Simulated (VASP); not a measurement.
# Cs2AgBiBr6: the band gap, functional by functional, part 2 of 4

Aim: the gap of Cs2AgBiBr6 on one structure at many levels of theory. The starting structure is a cell with measured lattice constants from the literature and the atomic positions of a Crystallography Open Database entry. The atoms were first relaxed with LDA in that cell, in a run that isn't shown, and the relaxed structure is the one below. Meshes and data sets differ where the inputs say so.

VASP 6.6.1.

Results so far: LDA 1.065 eV; PBE 1.213 eV.

**4. Bands with r2SCAN**

Level of this step: r2SCAN; plane waves and PAW (Bi_d, Cs_sv, Ag, Br) (VASP).

r2SCAN adds the kinetic-energy density, costs more than a GGA and is run with LASPH.

Contents of INCAR:

```
SYSTEM = Cs2AgBiBr6
PREC = Accurate
ENCUT = 350
EDIFF = 1E-06
NELM = 100
ISMEAR = 0
SIGMA = 0.03
LREAL = .FALSE.
ALGO = Normal
METAGGA = R2SCAN
LASPH = .TRUE.
NBANDS = 67
LORBIT = 11
LWAVE = .FALSE.
LCHARG = .FALSE.
KPAR = 8
NCORE = 2
```

Contents of POSCAR:

```
Cs2AgBiBr6
1.0
    0.0000000000      5.6333000000      5.6333000000
    5.6333000000      0.0000000000      5.6333000000
    5.6333000000      5.6333000000      0.0000000000
Bi Cs Ag Br
1 2 1 6
Direct
    0.0000000000      0.0000000000      0.0000000000
    0.7500000000      0.7500000000      0.7500000000
    0.2500000000      0.2500000000      0.2500000000
    0.5000000000      0.5000000000      0.5000000000
    0.7461466466      0.7461466466      0.2538533534
    0.2538533534      0.2538533534      0.7461466466
    0.7461466466      0.2538533534      0.2538533534
    0.7461466466      0.2538533534      0.7461466466
    0.2538533534      0.7461466466      0.7461466466
    0.2538533534      0.7461466466      0.2538533534
```

Contents of KPOINTS:

```
Automatic mesh
0
Gamma
4 4 4
0 0 0
```

Contents of KPOINTS_OPT:

```
Line mode
8
Line-mode
Reciprocal
  0.00000000   0.00000000   0.00000000 GAMMA
  0.50000000   0.00000000   0.50000000 X

  0.50000000   0.00000000   0.50000000 X
  0.50000000   0.25000000   0.75000000 W

  0.50000000   0.25000000   0.75000000 W
  0.37500000   0.37500000   0.75000000 K

  0.37500000   0.37500000   0.75000000 K
  0.00000000   0.00000000   0.00000000 GAMMA

  0.00000000   0.00000000   0.00000000 GAMMA
  0.50000000   0.50000000   0.50000000 L

  0.50000000   0.50000000   0.50000000 L
  0.62500000   0.25000000   0.62500000 U

  0.62500000   0.25000000   0.62500000 U
  0.50000000   0.25000000   0.75000000 W

  0.50000000   0.25000000   0.75000000 W
  0.50000000   0.50000000   0.50000000 L

  0.50000000   0.50000000   0.50000000 L
  0.37500000   0.37500000   0.75000000 K

  0.62500000   0.25000000   0.62500000 U
  0.50000000   0.00000000   0.50000000 X
```

PAW data sets: Bi_d, Cs_sv, Ag and Br (PBE family, release 64).

Started as:

```bash
$ mpirun -np 16 vasp_std
```

Log:

```text
[banner, memory and clock lines left out]
running   16 mpi-ranks, on    1 nodes
[...]
|                                                                             |
|               ----> ADVICE to this user running VASP <----                  |
|                                                                             |
|     You enforced a specific xc type in the INCAR file but a different       |
|     [... a line on the potential file left out ...]
|     I HOPE YOU KNOW WHAT YOU ARE DOING!                                     |
|                                                                             |

 LDA part: xc-table for (None), standard interpolation
 POSCAR, INCAR and KPOINTS ok, starting setup
[...]
entering main loop
       N       E                     dE             d eps       ncg     rms          rms(c)
DAV:   1     0.374581775273E+03    0.37458E+03   -0.29617E+04  1120   0.846E+02
DAV:   2    -0.182235797577E+03   -0.55682E+03   -0.53035E+03  1309   0.224E+02
[...]
1 F= -.22249000E+03 E0= -.22249000E+03  d E =-.597430E-15
 Start KPOINTS_OPT (optional k-point list driver)
k-point batch [1-8\80]
       N       E                     dE             ncg
DAV:   1    -0.193999236073E+03   -0.57507E+04     1128
DAV:   2    -0.464672136019E+04   -0.44527E+04     1298
DAV:   3    -0.510864005189E+04   -0.46192E+03     1280
DAV:   4    -0.511985528045E+04   -0.11215E+02     1272
DAV:   5    -0.512017011731E+04   -0.31484E+00     1584
DAV:   6    -0.512017456623E+04   -0.44489E-02     1285
DAV:   7    -0.512017486243E+04   -0.29620E-03     1648
DAV:   8    -0.512017486516E+04   -0.27222E-05     1050
DAV:   9    -0.512017486537E+04   -0.21972E-06      848
[...]
k-point batch [73-80\80]
       N       E                     dE             ncg
DAV:   1    -0.149134340379E+03   -0.10579E+05     1104
DAV:   2    -0.465854774317E+04   -0.45094E+04     1285
DAV:   3    -0.512114268707E+04   -0.46259E+03     1336
DAV:   4    -0.513267819410E+04   -0.11536E+02     1352
DAV:   5    -0.513299124897E+04   -0.31305E+00     1576
DAV:   6    -0.513299667568E+04   -0.54267E-02     1424
DAV:   7    -0.513299696108E+04   -0.28540E-03     1640
DAV:   8    -0.513299696275E+04   -0.16711E-05     1240
DAV:   9    -0.513299696280E+04   -0.55143E-07      936
```

It took 2.5 min on 16 MPI ranks of AMD EPYC 9R45, shared host; peak memory 5.6 GiB.

Parts of OUTCAR (step 4):

```text
  Total        0.6361024      0.6361024      0.6361024      0.0000000      0.0000000     -0.0000000
  in kB        2.8504866      2.8504866      2.8504866      0.0000000      0.0000000     -0.0000000
  external PRESSURE =       2.8504866 kB  Pullay stress =       0.0000000 kB

 POSITION                                       TOTAL-FORCE (eV/Angst)
 -----------------------------------------------------------------------------------
      0.00000      0.00000      0.00000        -0.000000      0.000000      0.000000
      8.44995      8.44995      8.44995        -0.000000      0.000000     -0.000000
      2.81665      2.81665      2.81665        -0.000000      0.000000      0.000000
      5.63330      5.63330      5.63330        -0.000000     -0.000000     -0.000000
      5.63330      5.63330      8.40654        -0.000000      0.000000      0.144347
      5.63330      5.63330      2.86006        -0.000000      0.000000     -0.144347
      2.86006      5.63330      5.63330        -0.144347      0.000000      0.000000
      5.63330      8.40654      5.63330        -0.000000      0.144347      0.000000
      8.40654      5.63330      5.63330         0.144347      0.000000      0.000000
      5.63330      2.86006      5.63330        -0.000000     -0.144347      0.000000
 -----------------------------------------------------------------------------------
    total drift:                                0.000000      0.000000     -0.000000

  FREE ENERGIE OF THE ION-ELECTRON SYSTEM (eV)
  ---------------------------------------------------
  free  energy   TOTEN  =      -222.4900011621 eV

  energy  without entropy=     -222.4900011621  energy(sigma->0) =     -222.49000116

[... 2 parts as in an earlier step ...]

[... 1 further part left out ...]
[key lines of the parts left out:]
E-fermi :   1.2496
```

The log as kept lacks single lines of electronic cycles.

r2SCAN gives a least gap of 1.575 eV, and a least direct gap of 2.648 eV. The least gap is +0.509 eV from that of LDA.

(Continued.)

[Lines on the potential files, build, host, timing and source positions are cut from VASP's logs without a mark.]

[Logs are printed without paths, hosts, clocks, repeated set-up lines and the standing remarks that a program may print on its own settings, such as how far it seeks lower states.]

[Hosts, paths, dates, database ids (printed as entryN), source tags and the programs' standing remarks are cut or masked in the printed files.]
